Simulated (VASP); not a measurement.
# SiB (Pnma) in VASP: notebook

The runs below take SiB through single point, relaxation of cell and atoms, with PBE.

Everything below comes from runs of VASP 6.6.1. Logs are shortened: lines on timing, memory, paths and dates and some standing lists are left out, and cuts for length are marked.

### 1 The structure

Symmetry: Pnma, No. 62, orthorhombic system. The conventional cell has a = 5.240 Å, b = 2.977 Å, c = 5.670 Å, α = 90.00°, β = 90.00°, γ = 90.00°. Si (site symmetry m) has 4 B at 2.05 to 2.19 Å as nearest neighbours. B (site symmetry m) is surrounded by 2 B at 1.77 Å.

The cell was built by a generator and needn't be a form met in nature.

### 2 Single point, PBE

Input file INCAR:

```
PREC     = Normal         # precision mode
ENCUT    = 520            # plane-wave cutoff, eV
EDIFF    = 1E-5           # SCF threshold, eV
ISMEAR   = 0              # smearing method
SIGMA    = 0.15           # smearing width, eV
LREAL    = Auto         
LASPH    = T              # aspherical terms in the spheres
NELM     = 80             # most SCF steps
ALGO     = Fast           # electronic algorithm
ISIF     = 2              # what is computed and relaxed
LWAVE    = F              # write WAVECAR
LCHARG   = F              # write CHGCAR
GGA      = PE             # functional
NBANDS   = 24             # bands
```

Input file KPOINTS:

```
Automatic mesh
0
Gamma
  4 8 4
```

Input file POSCAR:

```
SiB
1.0
    5.2403000000      0.0000000000      0.0000000000
    0.0000000000      2.9766800000      0.0000000000
    0.0000000000      0.0000000000      5.6696000000
Si B
4 4
Direct
    0.8313440000      0.7500000000      0.0942220000
    0.1686560000      0.2500000000      0.9057780000
    0.6686560000      0.2500000000      0.5942220000
    0.3313440000      0.7500000000      0.4057780000
    0.9303300000      0.7500000000      0.4444810000
    0.0696700000      0.2500000000      0.5555190000
    0.4303300000      0.7500000000      0.0555190000
    0.5696700000      0.2500000000      0.9444810000
```

Potentials or basis: VASP PAW PBE potentials, release 64 (Si, B).

Command:

```sh
$ cat potpaw_PBE.64/Si/POTCAR potpaw_PBE.64/B/POTCAR > POTCAR
$ mpirun -np 1 vasp_std > vasp.out
```

OUTCAR:

```text
PREC = Normal
   ENCUT = 520
   EDIFF = 1E-5
   ISMEAR = 0
   LREAL = Auto
   LASPH = T
   NELM = 80
   ISIF = 2
   GGA = PE

 ion  position               nearest neighbor table
   1  0.831  0.750  0.094-   5 2.05   7 2.11   8 2.19   8 2.19   2 2.55   2 2.55
   2  0.169  0.250  0.906-   6 2.05   8 2.11   7 2.19   7 2.19   1 2.55   1 2.55
   3  0.669  0.250  0.594-   8 2.05   6 2.11   5 2.19   5 2.19   4 2.55   4 2.55
   4  0.331  0.750  0.406-   7 2.05   5 2.11   6 2.19   6 2.19   3 2.55   3 2.55
   5  0.930  0.750  0.444-   6 1.77   6 1.77   1 2.05   4 2.11   3 2.19   3 2.19
   6  0.070  0.250  0.556-   5 1.77   5 1.77   2 2.05   3 2.11   4 2.19   4 2.19
   7  0.430  0.750  0.056-   8 1.77   8 1.77   4 2.05   1 2.11   2 2.19   2 2.19
   8  0.570  0.250  0.944-   7 1.77   7 1.77   3 2.05   2 2.11   1 2.19   1 2.19

  LATTYP: Found a simple orthorhombic cell.
 ALAT       =     2.9766800000
 B/A-ratio  =     1.7604512410
 C/A-ratio  =     1.9046723195

  Lattice vectors:

 A1 = (   0.0000000000,  -2.9766800000,   0.0000000000)
 A2 = (   5.2403000000,   0.0000000000,   0.0000000000)
 A3 = (   0.0000000000,   0.0000000000,   5.6696000000)

Analysis of symmetry for initial positions (statically):
=====================================================================
 Subroutine PRICEL returns:
 Original cell was already a primitive cell.

 Routine SETGRP: Setting up the symmetry group for a
 simple orthorhombic supercell.

 Subroutine GETGRP returns: Found  8 space group operations
 (whereof  2 operations were pure point group operations)
 out of a pool of  8 trial point group operations.

The static configuration has the point symmetry S_2 .
 The point group associated with its full space group is D_2h.

Analysis of symmetry for dynamics (positions and initial velocities):
=====================================================================
 Subroutine PRICEL returns:
 Original cell was already a primitive cell.

 Routine SETGRP: Setting up the symmetry group for a
 simple orthorhombic supercell.

 Subroutine GETGRP returns: Found  8 space group operations
 (whereof  2 operations were pure point group operations)
 out of a pool of  8 trial point group operations.

The dynamic configuration has the point symmetry S_2 .
 The point group associated with its full space group is D_2h.

 Subroutine INISYM returns: Found  8 space group operations
 (whereof  2 operations are pure point group operations),
 and found     1 'primitive' translations

----------------------------------------------------------------------------------------

                                     Primitive cell

[... 108 lines left out ...]
   ISIF   =      2    stress and relaxation
   ISYM   =      2    0-nonsym 1-usesym 2-fastsym
   POTIM  = 0.5000    time-step for ionic-motion
   TEBEG  =    0.0;   TEEND  =   0.0 temperature during run
   PSTRESS=    0.0 pullay stress
   NELECT =      28.0000    total number of electrons
   NUPDOWN=      -1.0000    fix difference up-down
   EMIN   =  10.00;   EMAX   =-10.00  energy-range for DOS
   EFERMI =   0.00;   METHOD = LEGACY
   ISMEAR =     0;   SIGMA  =   0.15  broadening in eV -4-tet -1-fermi 0-gaus
   EFERMI_NEDOS =   21; number of points for ismear=-14 and -15
   IALGO  =     68    algorithm
   IMIX   =      4    mixing-type and parameters
     AMIX     =   0.40;   BMIX     =  1.00
     AMIX_MAG =   1.60;   BMIX_MAG =  1.00
  volume/ion in A,a.u.               =      11.05        74.60
  Fermi-wavevector in a.u.,A,eV,Ry     =   1.115785  2.108528 16.938936  1.244977
  Thomas-Fermi vector in A             =   2.252393
   LORBIT       =      0    0 simple, 1 ext, 2 COOP (PROOUT), +10 PAW based schemes
   GGA     = PE    functional components
   LHFCALC =     F    Hartree Fock is set to
   AEXX    =    0.0000 exact exchange contribution
   IVDW    =     0    specifies the selected vdW correction
   LEPSILON=     F    determine dielectric tensor
   LRPA    =     F    only Hartree local field effects (RPA)
 non-spin polarized calculation
 RMM-DIIS sequential band-by-band and
 Gauss-broadening in eV      SIGMA  =   0.15
  energy-cutoff  :      520.00
  volume of cell :       88.44
 maximum number of plane-waves:      2412
   NGX = 19   NGY = 11   NGZ = 21

 number of electron      27.9999993 magnetization

 Free energy of the ion-electron system (eV)
  ---------------------------------------------------
  ext. energy  EPLUGINS =         0.00000000
  ---------------------------------------------------
  free energy    TOTEN  =       -45.99945255 eV

  energy without entropy =      -45.96723157  energy(sigma->0) =      -45.98334206

 E-fermi :   8.6754     XC(G=0): -11.1948

 val. band max:        8.5863209153   @ k =   0.2500   0.3750   0.5000
 cond. band min:       8.6996161946   @ k =   0.0000   0.3750   0.5000
 fundamental gap:      0.1132952793
 Fermi energy:         8.6753956314

 k-point     1 :       0.0000    0.0000    0.0000
  band No.  band energies     occupation
      1      -6.2778      2.00000
      2      -3.6166      2.00000
      3      -1.4773      2.00000
      4      -0.9317      2.00000
      5      -0.7011      2.00000
      6       1.4414      2.00000
[... 637 lines left out ...]
     23      15.0283      0.00000
     24      15.0283      0.00000

 [... further k-points ...]
[... 5 lines left out ...]
  --------------------------------------------------------------------------------------
  -------------------------------------------------------------------------------------
  Total       -0.4543618      0.4335038      0.5371812     -0.0000000      0.0000000      0.0000000
  in kB       -8.2313620      7.8534907      9.7317447     -0.0000000      0.0000000      0.0000000
  external PRESSURE =       3.1179578 kB  Pullay stress =       0.0000000 kB

 VOLUME and BASIS-vectors are now :
 -----------------------------------------------------------------------------
  energy-cutoff  :      520.00
  volume of cell :       88.44
      direct lattice vectors                 reciprocal lattice vectors
     5.240300000  0.000000000  0.000000000     0.190828769  0.000000000  0.000000000
     0.000000000  2.976680000  0.000000000     0.000000000  0.335944744  0.000000000
     0.000000000  0.000000000  5.669600000     0.000000000  0.000000000  0.176379286

 POSITION                                       TOTAL-FORCE (eV/Angst)
 -----------------------------------------------------------------------------------
      4.35649      2.23251      0.53420        -0.021829      0.000000      0.011138
      0.88381      0.74417      5.13540         0.021829      0.000000     -0.011138
      3.50396      0.74417      3.36900         0.021829      0.000000      0.011138
      1.73634      2.23251      2.30060        -0.021829     -0.000000     -0.011138
      4.87521      2.23251      2.52003         0.132612     -0.000000     -0.030647
      0.36509      0.74417      3.14957        -0.132612      0.000000      0.030647
      2.25506      2.23251      0.31477         0.132612     -0.000000      0.030647
      2.98524      0.74417      5.35483        -0.132612      0.000000     -0.030647
 -----------------------------------------------------------------------------------
    total drift:                               -0.000000     -0.000000      0.000000

  FREE ENERGIE OF THE ION-ELECTRON SYSTEM (eV)
  ---------------------------------------------------
  free  energy   TOTEN  =       -45.9994525513 eV

  energy  without entropy=      -45.9672315693  energy(sigma->0) =      -45.98334206
```

OSZICAR:

```text
N       E                     dE             d eps       ncg     rms          rms(c)
DAV:   1     0.476682157714E+02    0.47668E+02   -0.11885E+04  2160   0.102E+03
DAV:   2    -0.452332245530E+02   -0.92901E+02   -0.86976E+02  2824   0.167E+02
DAV:   3    -0.492400157164E+02   -0.40068E+01   -0.39404E+01  2912   0.307E+01
DAV:   4    -0.492786429886E+02   -0.38627E-01   -0.38559E-01  2624   0.339E+00
DAV:   5    -0.492790996557E+02   -0.45667E-03   -0.45660E-03  2864   0.331E-01    0.108E+01
RMM:   6    -0.461209571431E+02    0.31581E+01   -0.55659E+00  2192   0.824E+00    0.539E+00
RMM:   7    -0.460281298416E+02    0.92827E-01   -0.16864E+00  2306   0.476E+00    0.210E+00
RMM:   8    -0.460045857988E+02    0.23544E-01   -0.13409E-01  2365   0.188E+00    0.511E-01
RMM:   9    -0.459991817749E+02    0.54040E-02   -0.21714E-02  2599   0.697E-01    0.147E-01
RMM:  10    -0.459995767067E+02   -0.39493E-03   -0.35087E-03  2611   0.290E-01    0.108E-01
RMM:  11    -0.459994451758E+02    0.13153E-03   -0.50764E-04  2551   0.121E-01    0.262E-02
RMM:  12    -0.459994525513E+02   -0.73754E-05   -0.87688E-05  2531   0.440E-02
   1 F= -.45999453E+02 E0= -.45983342E+02  d E =-.322210E-01
```

It took 22 s on 1 thread of Intel Xeon Platinum 8488C (Sapphire Rapids), shared host; peak memory 0.17 GiB.

Results:

| Property | Result |
| --- | --- |
| Free energy | -45.9995 eV |
| Pressure | 0.3 GPa |
| Largest force | 0.136 eV/Å |
| Band gap on the k mesh | none (metal or under the smearing width) |

Forces on the atoms (eV/Å):
```
Si  -0.022  0.000  0.011
Si   0.022  0.000 -0.011
Si   0.022  0.000  0.011
Si  -0.022  0.000 -0.011
B    0.133  0.000 -0.031
B   -0.133  0.000  0.031
B    0.133  0.000  0.031
B   -0.133  0.000 -0.031
```

Levels at points of the mesh, in eV from the Fermi level:
| k point | band 12 | band 13 | band 14 | band 15 | band 16 | band 17 |
| --- | --- | --- | --- | --- | --- | --- |
| (0.00, 0.00, 0.00) | -0.35 | 2.63 | 2.87 | 2.90 | 4.01 | 4.05 |
| (0.50, 0.00, 0.00) | -1.91 | 0.20 | 0.20 | 2.89 | 2.89 | 3.18 |
| (0.00, 0.50, 0.00) | -4.60 | -2.36 | -2.36 | -1.53 | -1.53 | 0.63 |
| (0.50, 0.50, 0.00) | -4.42 | -0.88 | -0.88 | -0.88 | -0.88 | 3.20 |
| (0.00, 0.00, 0.50) | -2.51 | 1.42 | 1.42 | 3.40 | 3.40 | 3.76 |
| (0.50, 0.00, 0.50) | -2.43 | -1.83 | -1.83 | 2.40 | 2.40 | 4.16 |
| (0.00, 0.50, 0.50) | -4.42 | -2.43 | -2.43 | -0.14 | -0.14 | 1.88 |
| (0.50, 0.50, 0.50) | -2.81 | -0.43 | -0.43 | -0.43 | -0.43 | 2.07 |

### 3 Relaxation of cell and atoms, PBE

This run uses another cell than the first one, of 11.27 Å³/atom, 1.020 times its volume.

INCAR: that of step 2 with these lines changed.

```diff
@@ -9,3 +9,3 @@
 ALGO     = Fast           # electronic algorithm
-ISIF     = 2              # what is computed and relaxed
+ISIF     = 3              # what is computed and relaxed
 LWAVE    = F              # write WAVECAR
@@ -13,2 +13,5 @@
 GGA      = PE             # functional
-NBANDS   = 24             # bands
+IBRION   = 2              # ionic algorithm
+NSW      = 110            # ionic steps
+EDIFFG   = -0.03          # ionic threshold
+ISYM     = 0
```

KPOINTS is that of step 2.

Input file POSCAR:

```
SiB
1.0
    5.2572041000     -0.0064578300     -0.0157760700
   -0.0036682800      2.9815734800     -0.0086984100
   -0.0170684900     -0.0165676100      5.7535219800
Si B
4 4
Direct
    0.8147493300      0.7570561900      0.0805652900
    0.1765636600      0.2636362000      0.9063815700
    0.6832026500      0.2581144800      0.5826962400
    0.3389519000      0.7581276100      0.3955876900
    0.9282147400      0.7416437600      0.4535517700
    0.0632578900      0.2166497000      0.5505423000
    0.4135055200      0.7738720500      0.0589158600
    0.5898603300      0.2531362600      0.9607851700
```

Potentials or basis: VASP PAW PBE potentials, release 64 (Si, B).

Command:

```sh
$ cat potpaw_PBE.64/Si/POTCAR potpaw_PBE.64/B/POTCAR > POTCAR
$ mpirun -np 1 vasp_std > vasp.out
```

Wall time 3.4 min (1 thread of Intel Xeon Platinum 8488C (Sapphire Rapids), shared host); peak memory 0.19 GiB.

It converged, with:

```
Free energy                            : -46.0342 eV
Relaxed volume                         : 11.13 Å³/atom
Relaxed cell                           : a = 5.270 Å, b = 2.978 Å, c = 5.690 Å, α = 90.11°, β = 90.11°, γ = 85.87°
Space group after relaxing (to 0.05 Å) : P2_1/c (No. 14)
Energy gained by relaxing              : 78.3 meV/atom
Ionic steps                            : 16
Pressure after relaxing                : 0.0 GPa
Largest force after relaxing           : 0.030 eV/Å
Band gap on the k mesh                 : none (metal or under the smearing width)
```

Forces on the atoms (eV/Å):
```
Si   0.014 -0.026  0.006
Si  -0.013  0.005  0.010
Si  -0.019  0.010  0.017
Si  -0.003 -0.010  0.010
B    0.000  0.014 -0.002
B    0.006  0.004 -0.012
B    0.019  0.013 -0.018
B   -0.004 -0.009 -0.010
```

Stress tensor (GPa, compression positive):
```
-0.04 -0.04 -0.02
-0.04  0.02 -0.07
-0.02 -0.07  0.04
```

Step by step:
```tsv
step	energy change (eV)	largest force (eV/Å)	pressure (GPa)	volume (Å³)
1	0.0000	2.1008	0.19	90.18
2	-0.5021	0.7510	-2.71	90.32
3	-0.5072	0.6153	-2.69	90.31
4	-0.5609	0.3238	1.44	87.92
5	-0.5620	0.3375	0.90	88.21
6	-0.5817	0.2022	0.30	88.55
7	-0.5877	0.4128	-0.29	88.93
8	-0.6001	0.3066	-0.38	89.02
9	-0.6076	0.2630	-0.46	89.13
10	-0.6165	0.1505	0.02	88.88
11	-0.6198	0.1321	0.49	88.63
12	-0.6230	0.0824	0.14	88.87
13	-0.6242	0.0889	-0.28	89.14
14	-0.6257	0.0613	-0.07	89.05
15	-0.6261	0.0754	0.14	88.98
16	-0.6267	0.0298	0.01	89.06
```

Final structure:
```yaml
crystal:
  lattice:
    - [5.26645, 0.19139, -0.00411]
    - [0.10651, 2.97626, -0.00244]
    - [-0.00637, -0.00609, 5.68961]
  atoms:
    - { symbol: Si, position: [0.82932, 0.74311, 0.09436] }
    - { symbol: Si, position: [0.17275, 0.26529, 0.90256] }
    - { symbol: Si, position: [0.67169, 0.25897, 0.59432] }
    - { symbol: Si, position: [0.33083, 0.74475, 0.40301] }
    - { symbol: B, position: [0.93167, 0.75671, 0.44261] }
    - { symbol: B, position: [0.07048, 0.24660, 0.55452] }
    - { symbol: B, position: [0.42996, 0.75922, 0.05447] }
    - { symbol: B, position: [0.57160, 0.24758, 0.94318] }
```

Levels at points of the mesh, in eV from the Fermi level:
```
           k point  band 11  band 12  band 13  band 14  band 15  band 16  band 17  band 18
(0.00, 0.00, 0.00)    -2.02    -0.33     2.76     2.78     2.91     3.67     3.70     4.21
(0.50, 0.00, 0.00)    -1.94    -1.89     0.20     0.23     2.89     2.92     3.15     3.18
(0.00, 0.50, 0.00)    -4.77    -4.24    -3.14    -1.59    -1.38    -1.32     0.24     1.07
(0.50, 0.50, 0.00)    -4.15    -4.13    -1.57    -1.53    -0.22    -0.15     2.56     2.59
(0.00, 0.00, 0.50)    -2.42    -2.39     1.35     1.39     3.31     3.34     3.55     3.57
(0.50, 0.00, 0.50)    -2.39    -2.39    -1.80    -1.74     2.43     2.47     4.23     4.25
(0.00, 0.50, 0.50)    -4.19    -4.17    -2.27    -2.27    -0.07    -0.04     1.89     1.90
(0.50, 0.50, 0.50)    -2.62    -2.60    -0.90    -0.86    -0.16    -0.07     1.93     1.97
```

The «fundamental gap» in VASP's log is the distance between the sampled levels on either side of the Fermi energy, which even a metal has on a finite mesh.

Refining the calculation:

The output of the VASP runs behind these results holds a warning:

```
You have a (more or less) 'small supercell' and for smaller cells
it is recommended to use the reciprocal-space projection scheme!
The real-space optimization is not efficient for small cells and it
is also less accurate ...
Therefore, set LREAL=.FALSE. in the INCAR file.
```

LREAL evaluates the projectors on a real-space grid. That approximation is meant to save time in large cells, and LREAL = .FALSE. avoids its error.

The runs in the next table were repeated with the change shown and all else as before. The warning no longer appears.

| run | change | quantity | first run | second run |
| --- | --- | --- | --- | --- |
| SiB, PBE, 4×8×4 mesh, fixed geometry | LREAL Auto → .FALSE. | pressure (GPa) | 0.31 | 0.23 |
| SiB, PBE, 4×8×4 mesh, relaxed cell | LREAL Auto → .FALSE. | energy per atom, σ → 0 (eV) | -5.7526 | -5.7523 |

The changes in the table are small in absolute terms, which could only be known by checking.

All runs used VASP 6.6.1, the later ones in a build with local bug fixes. The second runs took 21 s to 171 s each on one core of an Intel Xeon, on a shared host.
